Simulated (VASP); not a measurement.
# SrMg2 (Fd-3m) in VASP: notebook, part 2 of 2

VASP 6.6.1.

## Step 3: Single point, PBEsol

This run uses another cell than the first one, of 30.47 Å³/atom.

INCAR reads:

```
SYSTEM = SrMg2
  ALGO = Normal
  EDIFF = 1E-6
  ENCUT = 600
  GGA = PS
  GGA_COMPAT = .False.
  ISIF = 2
  ISMEAR = 0
  LASPH = .True.
  LCHARG = .True.
  LELF = .True.
  LREAL = .False.
  LVHAR = .True.
  LWAVE = .False.
  NBANDS = 23
  NELM = 120
  PREC = Accurate
  SIGMA = 0.05
```

KPOINTS reads:

```
k-points
0
Gamma
  4 4 4
  0 0 0
```

POSCAR reads:

```
SrMg2
1.0
    0.0000000000      4.5045011794      4.5045011794
    4.5045011794      0.0000000000      4.5045011794
    4.5045011794      4.5045011794      0.0000000000
Sr Mg
2 4
Direct
    0.5000000000      0.5000000000      0.5000000000
    0.7500000000      0.7500000000      0.7500000000
    0.1250000000      0.1250000000      0.6250000000
    0.1250000000      0.6250000000      0.1250000000
    0.6250000000      0.1250000000      0.1250000000
    0.1250000000      0.1250000000      0.1250000000
```

Potentials or basis: VASP PAW PBE potentials, release 64 (Sr_sv, Mg).

On the command line:

```console
> cat potpaw_PBE.64/Sr_sv/POTCAR potpaw_PBE.64/Mg/POTCAR > POTCAR
> mpirun -np 1 vasp_std > vasp.out
```

OUTCAR:

```text
SYSTEM = SrMg2
   EDIFF = 1E-6
   ENCUT = 600
   GGA = PS
   ISIF = 2
   ISMEAR = 0
   LASPH = .True.
   LREAL = .False.
   NELM = 120
   PREC = Accurate

 ion  position               nearest neighbor table
   1  0.500  0.500  0.500-   6 3.73   6 3.73   6 3.73   3 3.73   4 3.73   5 3.73   4 3.73   5 3.73
                             3 3.73   3 3.73   5 3.73   4 3.73   2 3.90   2 3.90   2 3.90   2 3.90
   2  0.750  0.750  0.750-   3 3.73   4 3.73   5 3.73   6 3.73   6 3.73   6 3.73   3 3.73   5 3.73
                             5 3.73   3 3.73   4 3.73   4 3.73   1 3.90   1 3.90   1 3.90   1 3.90
   3  0.125  0.125  0.625-   6 3.19   4 3.19   5 3.19   6 3.19   4 3.19   5 3.19   1 3.73   2 3.73
                             1 3.73   2 3.73   1 3.73   2 3.73
   4  0.125  0.625  0.125-   6 3.19   3 3.19   3 3.19   5 3.19   6 3.19   5 3.19   1 3.73   2 3.73
                             1 3.73   2 3.73   1 3.73   2 3.73
   5  0.625  0.125  0.125-   6 3.19   3 3.19   4 3.19   3 3.19   4 3.19   6 3.19   1 3.73   2 3.73
                             2 3.73   1 3.73   2 3.73   1 3.73
   6  0.125  0.125  0.125-   3 3.19   4 3.19   5 3.19   3 3.19   4 3.19   5 3.19   1 3.73   2 3.73
                             1 3.73   2 3.73   1 3.73   2 3.73

  LATTYP: Found a face centered cubic cell.
 ALAT       =     9.0090023588

  Lattice vectors:

 A1 = (   0.0000000000,   4.5045011794,   4.5045011794)
 A2 = (   4.5045011794,   0.0000000000,   4.5045011794)
 A3 = (   4.5045011794,   4.5045011794,   0.0000000000)

Analysis of symmetry for initial positions (statically):
=====================================================================
 Subroutine PRICEL returns:
 Original cell was already a primitive cell.

 Routine SETGRP: Setting up the symmetry group for a
 face centered cubic supercell.

 Subroutine GETGRP returns: Found 48 space group operations
 (whereof 24 operations were pure point group operations)
 out of a pool of 48 trial point group operations.

The static configuration has the point symmetry T_d .
[... 129 lines left out ...]
  Thomas-Fermi vector in A             =   1.995673
   LORBIT       =      0    0 simple, 1 ext, 2 COOP (PROOUT), +10 PAW based schemes
   GGA     = PS    functional components
   LHFCALC =     F    Hartree Fock is set to
   AEXX    =    0.0000 exact exchange contribution
   IVDW    =     0    specifies the selected vdW correction
   LEPSILON=     F    determine dielectric tensor
   LRPA    =     F    only Hartree local field effects (RPA)
 non-spin polarized calculation
 Gauss-broadening in eV      SIGMA  =   0.05
  energy-cutoff  :      600.00
  volume of cell :      182.80
 maximum number of plane-waves:      6116
 NGX is ok and might be reduce to    54
   NGX = 25   NGY = 25   NGZ = 25

 number of electron      28.0000000 magnetization

 Free energy of the ion-electron system (eV)
  ---------------------------------------------------
  ext. energy  EPLUGINS =         0.00000000
  ---------------------------------------------------
  free energy    TOTEN  =       -11.14955279 eV

  energy without entropy =      -11.13265617  energy(sigma->0) =      -11.14110448

 E-fermi :   2.2459     XC(G=0):  -8.3089

 val. band max:        2.2286024397   @ k =  -0.2500   0.2500   0.0000
 cond. band min:       2.2483364689   @ k =   0.5000   0.2500   0.0000
 fundamental gap:      0.0197340291
 Fermi energy:         2.2459268514

 k-point     1 :       0.0000    0.0000    0.0000
  band No.  band energies     occupation
      1     -33.6182      2.00000
      2     -33.5861      2.00000
      3     -15.7188      2.00000
      4     -15.7188      2.00000
      5     -15.7188      2.00000
      6     -15.5860      2.00000
[... 197 lines left out ...]
     22       5.2950      0.00000
     23       6.2336      0.00000

------------------------ aborting loop because EDIFF is reached ----------------------------------------

  FORCE on cell =-STRESS in cart. coord.  units (eV):
  Direction    XX          YY          ZZ          XY          YZ          ZX
  --------------------------------------------------------------------------------------
  -------------------------------------------------------------------------------------
  Total        0.0191829      0.0191829      0.0191829     -0.0000000      0.0000000      0.0000000
  in kB        0.1681336      0.1681336      0.1681336     -0.0000000      0.0000000      0.0000000
  external PRESSURE =       0.1681336 kB  Pullay stress =       0.0000000 kB

 VOLUME and BASIS-vectors are now :
 -----------------------------------------------------------------------------
  energy-cutoff  :      600.00
  volume of cell :      182.80
      direct lattice vectors                 reciprocal lattice vectors
     0.000000000  4.504501179  4.504501179    -0.111000082  0.111000082  0.111000082
     4.504501179  0.000000000  4.504501179     0.111000082 -0.111000082  0.111000082
     4.504501179  4.504501179  0.000000000     0.111000082  0.111000082 -0.111000082

 POSITION                                       TOTAL-FORCE (eV/Angst)
 -----------------------------------------------------------------------------------
      4.50450      4.50450      4.50450        -0.000000     -0.000000     -0.000000
      6.75675      6.75675      6.75675         0.000000      0.000000      0.000000
      3.37838      3.37838      1.12613        -0.000000      0.000000     -0.000000
      3.37838      1.12613      3.37838        -0.000000      0.000000     -0.000000
      1.12613      3.37838      3.37838        -0.000000      0.000000     -0.000000
      1.12613      1.12613      1.12613        -0.000000      0.000000     -0.000000
 -----------------------------------------------------------------------------------
    total drift:                                0.000000      0.000000      0.000000

  FREE ENERGIE OF THE ION-ELECTRON SYSTEM (eV)
  ---------------------------------------------------
  free  energy   TOTEN  =       -11.1495527865 eV

  energy  without entropy=      -11.1326561722  energy(sigma->0) =      -11.14110448
```

stdout:

```text
POSCAR found type information on POSCAR SrMg
 POSCAR found :  2 types and       6 ions
 scaLAPACK will be used
 -----------------------------------------------------------------------------
|                                                                             |
|                                                                             |
|     You enforced a specific xc type in the INCAR file but a different [...] |
|     I HOPE YOU KNOW WHAT YOU ARE DOING!                                     |
|                                                                             |
 -----------------------------------------------------------------------------

 LDA part: xc-table for (Slater+PW92), standard interpolation
 POSCAR, INCAR and KPOINTS ok, starting setup
 FFT: planning ... GRIDC
 FFT: planning ... GRID_SOFT
 FFT: planning ... GRID
 WAVECAR not read
 entering main loop
```

Run time: 1.8 min. Hardware: 1 thread of Intel Xeon 8481C, shared host; peak memory 0.39 GiB.

Results:

```yaml
Free_energy: -11.1496 eV
Pressure: 0.0 GPa
Band_gap_on_the_k_mesh: zero (bands 14 and 15 overlap by 0.56 eV)
```

Caveat: the PAW data sets were made with another functional, which shifts forces and pressure a little.

The «fundamental gap» in VASP's log is the distance between the sampled levels on either side of the Fermi energy, which even a metal has on a finite mesh.
